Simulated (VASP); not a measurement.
# PbS (Fm-3m) in VASP: G0W0 quasiparticle levels with PBE

Aim: the G0W0 quasiparticle levels of PbS with PBE.

All numbers are computed with VASP 6.6.1; they aren't measurements. Logs are shortened: lines on timing, memory, paths and dates and some standing lists are left out, and cuts for length are marked.

### Step 1. The cell of the first run

The structure is cubic, space group Fm-3m (No. 225). The conventional cell has a = 5.974 Å, b = 5.974 Å, c = 5.974 Å, α = 90.00°, β = 90.00°, γ = 90.00°. Pb (site symmetry m-3m) has 6 S at 2.99 Å within 3.9 Å. Within 3.9 Å of S (site symmetry m-3m) lie 6 Pb at 2.99 Å.

### Step 2. G0W0 quasiparticle levels, PBE

The input, POSCAR:

```
PbS
1.0
    0.0000000000      2.9872327164      2.9872327164
    2.9872327164      0.0000000000      2.9872327164
    2.9872327164      2.9872327164      0.0000000000
Pb S
1 1
Direct
    0.0000000000      0.0000000000      0.0000000000
    0.5000000000      0.5000000000      0.5000000000
```

The input, INCAR.step1:

```
ALGO     = Normal         # electronic algorithm
EDIFF    = 1E-8           # SCF threshold, eV
ENCUT    = 500            # plane-wave cutoff, eV
GGA      = PE             # functional
ISMEAR   = 0              # smearing method
LASPH    = True           # aspherical terms in the spheres
LCHARG   = False          # write CHGCAR
LREAL    = False          # projectors in reciprocal space
LWAVE    = True           # write WAVECAR
NELM     = 100            # most SCF steps
PREC     = Accurate       # precision mode
SIGMA    = 0.01           # smearing width, eV
```

The input, INCAR.step2:

```
ALGO     = Exact          # electronic algorithm
EDIFF    = 1E-8           # SCF threshold, eV
ENCUT    = 500            # plane-wave cutoff, eV
GGA      = PE             # functional
ISMEAR   = 0              # smearing method
ISTART   = 1            
LASPH    = True           # aspherical terms in the spheres
LCHARG   = False          # write CHGCAR
LOPTICS  = True           # frequency-dependent dielectric function
LREAL    = False          # projectors in reciprocal space
LWAVE    = True           # write WAVECAR
NBANDS   = 71             # bands
NELM     = 1              # most SCF steps
PREC     = Accurate       # precision mode
SIGMA    = 0.01           # smearing width, eV
```

The input, INCAR.step3:

```
ALGO     = EVGW0          # electronic algorithm
EDIFF    = 1E-8           # SCF threshold, eV
ENCUT    = 500            # plane-wave cutoff, eV
ENCUTGW  = 80.0           # cutoff of the response function
GGA      = PE             # functional
ISMEAR   = 0              # smearing method
ISTART   = 1            
LASPH    = True           # aspherical terms in the spheres
LCHARG   = False          # write CHGCAR
LREAL    = False          # projectors in reciprocal space
LWAVE    = False          # write WAVECAR
NBANDS   = 71             # bands
NBANDSGW = 19           
NELMGW   = 1            
NOMEGA   = 48             # frequency points
PREC     = Accurate       # precision mode
PRECFOCK = Fast         
SIGMA    = 0.01           # smearing width, eV
```

The input, KPOINTS:

```
k-points
0
Gamma
  4 4 4
```

Potentials or basis: VASP PAW PBE potentials, release 64 (Pb_d_GW, S_GW).

Command:

```console
$ cat potpaw_PBE.64/Pb_d_GW/POTCAR potpaw_PBE.64/S_GW/POTCAR > POTCAR
$ cp INCAR.step1 INCAR
$ mpirun -np 1 vasp_std > vasp.out
$ cp INCAR.step2 INCAR
$ mpirun -np 1 vasp_std > vasp.out
$ cp INCAR.step3 INCAR
$ mpirun -np 1 vasp_std > vasp.out
```

OUTCAR:

```text
EDIFF = 1E-8
   ENCUT = 500
   ENCUTGW = 80.0
   GGA = PE
   ISMEAR = 0
   ISTART = 1
   LASPH = True
   LREAL = False
   NELMGW = 1
   PREC = Accurate
   PRECFOCK = Fast

 ion  position               nearest neighbor table
   1  0.000  0.000  0.000-
   2  0.500  0.500  0.500-

  LATTYP: Found a face centered cubic cell.
 ALAT       =     5.9744654328

  Lattice vectors:

 A1 = (   0.0000000000,   2.9872327164,   2.9872327164)
 A2 = (   2.9872327164,   0.0000000000,   2.9872327164)
 A3 = (   2.9872327164,   2.9872327164,   0.0000000000)

Analysis of symmetry for initial positions (statically):
=====================================================================
 Subroutine PRICEL returns:
 Original cell was already a primitive cell.

 Routine SETGRP: Setting up the symmetry group for a
 face centered cubic supercell.

 Subroutine GETGRP returns: Found 48 space group operations
 (whereof 48 operations were pure point group operations)
 out of a pool of 48 trial point group operations.

The static configuration has the point symmetry O_h .

Analysis of symmetry for dynamics (positions and initial velocities):
=====================================================================
 Subroutine PRICEL returns:
 Original cell was already a primitive cell.

 Routine SETGRP: Setting up the symmetry group for a
 face centered cubic supercell.

 Subroutine GETGRP returns: Found 48 space group operations
 (whereof 48 operations were pure point group operations)
 out of a pool of 48 trial point group operations.

The dynamic configuration has the point symmetry O_h .

 Subroutine INISYM returns: Found 48 space group operations
 (whereof 48 operations are pure point group operations),
 and found     1 'primitive' translations

----------------------------------------------------------------------------------------

                                     Primitive cell

  volume of cell :      53.3135

  direct lattice vectors                    reciprocal lattice vectors
     0.000000000  2.987232716  2.987232716    -0.167378992  0.167378992  0.167378992
     2.987232716  0.000000000  2.987232716     0.167378992 -0.167378992  0.167378992
     2.987232716  2.987232716  0.000000000     0.167378992  0.167378992 -0.167378992

  length of vectors
     4.224585021  4.224585021  4.224585021     0.289908918  0.289908918  0.289908918

  position of ions in fractional coordinates (direct lattice)
     0.000000000  0.000000000  0.000000000
     0.500000000  0.500000000  0.500000000

  ion indices of the primitive-cell ions
   primitive index   ion index
                 1           1
                 2           2

----------------------------------------------------------------------------------------

 KPOINTS: k-points

Automatic generation of k-mesh.
 Grid dimensions read from file:
 generate k-points for:    4    4    4

 Generating k-lattice:

  Cartesian coordinates                     Fractional coordinates (reciprocal lattice)
    -0.041844748  0.041844748  0.041844748     0.250000000  0.000000000  0.000000000
     0.041844748 -0.041844748  0.041844748     0.000000000  0.250000000  0.000000000
     0.041844748  0.041844748 -0.041844748     0.000000000  0.000000000  0.250000000

  Length of vectors
     0.072477229  0.072477229  0.072477229

  Shift w.r.t. Gamma in fractional coordinates (k-lattice)
     0.000000000  0.000000000  0.000000000

 Subroutine IBZKPT returns following result:
 ===========================================

 Found      8 irreducible k-points:

 Following reciprocal coordinates:
            Coordinates               Weight
  0.000000  0.000000  0.000000      1.000000
  0.250000  0.000000  0.000000      8.000000
  0.500000  0.000000  0.000000      4.000000
  0.250000  0.250000  0.000000      6.000000
  0.500000  0.250000  0.000000     24.000000
 -0.250000  0.250000  0.000000     12.000000
  0.500000  0.500000  0.000000      3.000000
 -0.250000  0.500000  0.250000      6.000000
   k-points           NKPTS =      8   k-points in BZ     NKDIM =     64   number of bands    NBANDS=     71
   number of dos      NEDOS =    301   number of ions     NIONS =      2
   total plane-waves  NPLWV =  32768
   dimension x,y,z NGX =    32 NGY =   32 NGZ =   32
   dimension x,y,z NGXF=    64 NGYF=   64 NGZF=   64
   ions per type =               1   1
   NGX,Y,Z   is equivalent  to a cutoff of  12.59, 12.59, 12.59 a.u.
   NGXF,Y,Z  is equivalent  to a cutoff of  25.19, 25.19, 25.19 a.u.
 SYSTEM =  unknown system
   PREC   = accura    normal or accurate (medium, high low for compatibility)
   ISTART =      1    job   : 0-new  1-cont  2-samecut
   ICHARG =      0    charge: 1-file 2-atom 10-const
   ISPIN  =      1    spin polarized calculation?
   LNONCOLLINEAR =      F non collinear calculations
   LSORBIT =      F    spin-orbit coupling
   LASPH  =      T    aspherical Exc in radial PAW
   ENCUT  =  500.0 eV  36.75 Ry    6.06 a.u.   7.70  7.70  7.70*2*pi/ulx,y,z
   NELM   =     60;   NELMIN=  2; NELMDL=  0     # of ELM steps
   EDIFF  = 0.1E-07   stopping-criterion for ELM
   LREAL  =      F    real-space projection
   EDIFFG = 0.1E-06   stopping-criterion for IOM
   NSW    =      0    number of steps for IOM
   IBRION =     -1    ionic relax: 0-MD 1-quasi-New 2-CG
   NFREE  =      0    steps in history (QN), initial steepest desc. (CG)
   ISIF   =      0    stress and relaxation
   ISYM   =      3    0-nonsym 1-usesym 2-fastsym
   POTIM  = 0.5000    time-step for ionic-motion
   TEBEG  =    0.0;   TEEND  =   0.0 temperature during run
   PSTRESS=    0.0 pullay stress
   NELECT =      22.0000    total number of electrons
   NUPDOWN=      -1.0000    fix difference up-down
   EMIN   =  10.00;   EMAX   =-10.00  energy-range for DOS
   EFERMI =   0.00;   METHOD = LEGACY
   ISMEAR =     0;   SIGMA  =   0.01  broadening in eV -4-tet -1-fermi 0-gaus
   EFERMI_NEDOS =   21; number of points for ismear=-14 and -15
   IALGO  =     38    algorithm
   IMIX   =      4    mixing-type and parameters
     AMIX     =   0.40;   BMIX     =  1.00
     AMIX_MAG =   1.60;   BMIX_MAG =  1.00
  volume/ion in A,a.u.               =      26.66       179.89
  Fermi-wavevector in a.u.,A,eV,Ry     =   1.218812  2.303220 20.211486  1.485502
  Thomas-Fermi vector in A             =   2.354085
   LORBIT       =      0    0 simple, 1 ext, 2 COOP (PROOUT), +10 PAW based schemes
   GGA     = PE    functional components
   LHFCALC =     T    Hartree Fock is set to
   PRECFOCK=fast      Normal, Fast or Accurate (Low or Medium for compatibility)
   ENCUT4O =  -1.0   cutoff for four orbital integrals eV
   NKREDX  =     1    reduce k-point grid by
   NKREDY  =     1    reduce k-point grid by
   NKREDZ  =     1    reduce k-point grid by
   AEXX    =    1.0000 exact exchange contribution
   HFSCREEN=    0.0000 screening length (either q_TF or 0.3 A-1)
   HFSCREENC=   0.0000 screening length for correlation (either q_TF or 0.3 A-1)
   ENCUTFOCK=  -1.0 apply spherical cutoff to Coloumb kernel
   IVDW    =     0    specifies the selected vdW correction
   LEPSILON=     F    determine dielectric tensor
   LRPA    =     F    only Hartree local field effects (RPA)
   LRPAFORCE           =     F    calculate RPA forces
   ENCUTGW             =  80.0    cutoff for response function in eV
   ENCUTGWSOFT         =  64.0    soft cutoff for Coulomb kernel in GW response function in eV
   ENCUTLF             =  -1.0    cutoff for local field effects
   NELMGW              =     1    number of iterations in solving QP/BSE equation
   NELMHF              =     1    number of iterations in the inner HF iteration
   NKREDLFX            =     1    NKREDLFY  =   1   NKREDLFZ  =   1
 non-spin polarized calculation
 Gauss-broadening in eV      SIGMA  =   0.01
  energy-cutoff  :      500.00
  volume of cell :       53.31
 maximum number of plane-waves:      1363
 NGX is ok and might be reduce to    32
  NGX = 18; NGY = 18; NGZ = 18
   NGX = 15   NGY = 15   NGZ = 15
 maximum number of plane-waves:        92
 NGX is ok and might be reduce to    14

 QP shifts <psi_nk| G(iteration)W_0 |psi_nk>: iteration 1
 for sc-GW calculations column KS-energies equals QP-energies in previous step
 and V_xc(KS)=  KS-energies - (<T + V_ion + V_H > + <T+V_H+V_ion>^1  + <V_x>^1)

 k-point   1 :       0.0000    0.0000    0.0000
  band No.  KS-energies  QP-energies   sigma(KS)   V_xc(KS)     V^pw_x(r,r')   Z            occupation Imag(sigma)

      1    -135.8808    -163.2759     -29.3767       5.4447     -36.1677       0.7867       2.0000       1.1842
      2     -13.2055     -21.8503     -20.5651      -9.8437     -25.2272       0.8063       2.0000       1.0787
      3     -13.2055     -21.8503     -20.5651      -9.8437     -25.2272       0.8063       2.0000       1.0787
      4     -13.2055     -21.8503     -20.5651      -9.8437     -25.2272       0.8063       2.0000       1.0787
      5     -13.1885     -21.8439     -20.6226      -9.8819     -25.3337       0.8058       2.0000       1.1026
      6     -13.1885     -21.8439     -20.6226      -9.8819     -25.3337       0.8058       2.0000       1.1026
[... 11 lines left out ...]
     18      12.2552      12.6535      -5.9614      -6.4300      -1.7161       0.8500       0.0000      -0.9074
     19      12.6142      13.3924      -9.0715      -9.9973      -5.1019       0.8406       0.0000      -0.8729

 k-point   2 :       0.2500    0.0000    0.0000
  band No.  KS-energies  QP-energies   sigma(KS)   V_xc(KS)     V^pw_x(r,r')   Z            occupation Imag(sigma)

      1    -135.8808    -163.2909     -29.3767       5.4453     -36.1677       0.7871       2.0000       1.1842
      2     -13.2072     -21.8569     -20.5877      -9.8670     -25.2845       0.8068       2.0000       1.1027
      3     -13.2072     -21.8569     -20.5877      -9.8670     -25.2845       0.8068       2.0000       1.1027
      4     -13.2034     -21.8515     -20.5639      -9.8432     -25.2268       0.8067       2.0000       1.0808
      5     -13.1797     -21.8463     -20.6153      -9.8651     -25.2968       0.8062       2.0000       1.0875
      6     -13.1797     -21.8463     -20.6153      -9.8651     -25.2968       0.8062       2.0000       1.0875
[... 11 lines left out ...]
     18      15.3316      16.0066      -7.4672      -8.2563      -3.0381       0.8554       0.0000      -1.1576
     19      15.5553      16.6207      -9.1867     -10.4396      -4.6583       0.8503       0.0000      -1.2449

 k-point   3 :       0.5000    0.0000    0.0000
  band No.  KS-energies  QP-energies   sigma(KS)   V_xc(KS)     V^pw_x(r,r')   Z            occupation Imag(sigma)

      1    -135.8807    -163.3050     -29.3767       5.4457     -36.1676       0.7875       2.0000       1.1842
      2     -13.2201     -21.8644     -20.5798      -9.8730     -25.2908       0.8074       2.0000       1.1183
      3     -13.2201     -21.8644     -20.5798      -9.8730     -25.2908       0.8074       2.0000       1.1183
      4     -13.2021     -21.8485     -20.5598      -9.8423     -25.2243       0.8068       2.0000       1.0840
      5     -13.1595     -21.8414     -20.6379      -9.8658     -25.3109       0.8060       2.0000       1.0810
      6     -13.1595     -21.8414     -20.6379      -9.8658     -25.3109       0.8060       2.0000       1.0810
[... 11 lines left out ...]
     18      13.9901      14.9770      -8.3496      -9.5178      -4.0590       0.8448       0.0000      -1.0362
     19      16.0083      16.5331      -7.7537      -8.3669      -3.1276       0.8560       0.0000      -1.2637

 k-point   4 :       0.2500    0.2500    0.0000
  band No.  KS-energies  QP-energies   sigma(KS)   V_xc(KS)     V^pw_x(r,r')   Z            occupation Imag(sigma)
[... 64 lines left out ...]
     18      14.1664      15.0681      -8.5517      -9.6205      -4.1854       0.8437       0.0000      -1.0333
     19      15.1645      16.0926      -8.6026      -9.7038      -4.0168       0.8428       0.0000      -1.2025

 k-point   7 :       0.5000    0.5000    0.0000
  band No.  KS-energies  QP-energies   sigma(KS)   V_xc(KS)     V^pw_x(r,r')   Z            occupation Imag(sigma)

      1    -135.8808    -163.2788     -29.3767       5.4450     -36.1677       0.7868       2.0000       1.1842
      2     -13.3287     -21.6749     -20.3160      -9.9696     -25.1820       0.8067       2.0000       1.2365
      3     -13.2289     -21.8539     -20.5256      -9.8340     -25.1903       0.8067       2.0000       1.0845
      4     -13.1646     -21.8416     -20.6546      -9.8874     -25.3639       0.8059       2.0000       1.1008
      5     -13.1490     -21.8383     -20.6411      -9.8585     -25.2996       0.8059       2.0000       1.0711
      6     -13.1490     -21.8383     -20.6411      -9.8585     -25.2996       0.8059       2.0000       1.0711
[... 11 lines left out ...]
     18      15.6596      17.0866      -8.8657     -10.5681      -4.1854       0.8382       0.0000      -1.2156
     19      15.8223      16.5623      -8.4587      -9.3244      -3.9859       0.8548       0.0000      -1.1488

 k-point   8 :      -0.2500    0.5000    0.2500
  band No.  KS-energies  QP-energies   sigma(KS)   V_xc(KS)     V^pw_x(r,r')   Z            occupation Imag(sigma)

      1    -135.8807    -163.3151     -29.3767       5.4459     -36.1676       0.7878       2.0000       1.1842
      2     -13.2882     -21.7161     -20.3976      -9.9505     -25.2262       0.8067       2.0000       1.2034
      3     -13.1901     -21.8476     -20.5813      -9.8459     -25.2430       0.8065       2.0000       1.0781
      4     -13.1901     -21.8476     -20.5813      -9.8459     -25.2430       0.8065       2.0000       1.0781
      5     -13.1869     -21.8523     -20.6305      -9.8882     -25.3499       0.8067       2.0000       1.1166
      6     -13.1490     -21.8385     -20.6411      -9.8585     -25.2997       0.8059       2.0000       1.0711
[... 11 lines left out ...]
     18      15.6501      17.0974      -8.8513     -10.5785      -4.1733       0.8379       0.0000      -1.2099
     19      16.2137      17.4779      -9.5693     -11.0630      -4.9789       0.8463       0.0000      -1.2058
```

Run time: 2.5 min. Hardware: 1 thread of Intel Xeon 6975P-C (Granite Rapids), shared host; peak memory 0.55 GiB.

What came out:

```yaml
Quasiparticle_gap: 1.28 eV
Least_direct_quasiparticle_gap: 1.28 eV
Band_gap_of_the_starting_levels_on_the_mesh: 0.44 eV
Least_direct_gap_of_the_starting_levels_on_the_mesh: 0.44 eV
```

Caveat: the k points lie up to 0.46 Å⁻¹ apart; screening cutoff and mesh are small and nothing is extrapolated, so the quasiparticle values aren't converged; spin-orbit coupling is left out, which moves the levels of the heavy elements.

A second look at the settings:

The output of the VASP run above holds a warning:

```
Automatic setting of frequency mesh for GW failed. Frequency mesh
properly not suitable for determining QP energies. Consider
increasing number of kpoints.
```

The frequency grid, with NOMEGA = 48 and OMEGAMAX left to VASP, is too coarse for a Kohn–Sham gap of 0.44 eV. The warning speaks of k-points, but it appears when OMEGAMAX/NOMEGA is more than about half the Kohn–Sham gap, and a denser frequency grid ends it on the same k mesh.

So the calculation was run again with these lines in the INCAR, all else as before:

```
NOMEGA = 160
OMEGAMAX = 30
```

The warning no longer appears. A third run, with NOMEGA = 256, tests whether that is enough.

|  | first run | second run | third run |
| --- | --- | --- | --- |
| quasiparticle gap (eV) | 1.28 | 0.60 | 0.59 |

The coarse grid made the gap 0.68 eV wider than the second run's. Refining further moves it by only 0.01 eV, so about 0.59 eV is the value to keep from these settings. The k mesh, the bands and the response cutoff are unchanged, so this says nothing about their convergence.

All runs used VASP 6.6.1, the later ones in a build with local bug fixes that don't change this comparison. The second took 138 s on one core of an Intel Xeon 6975P-C, on a shared host.
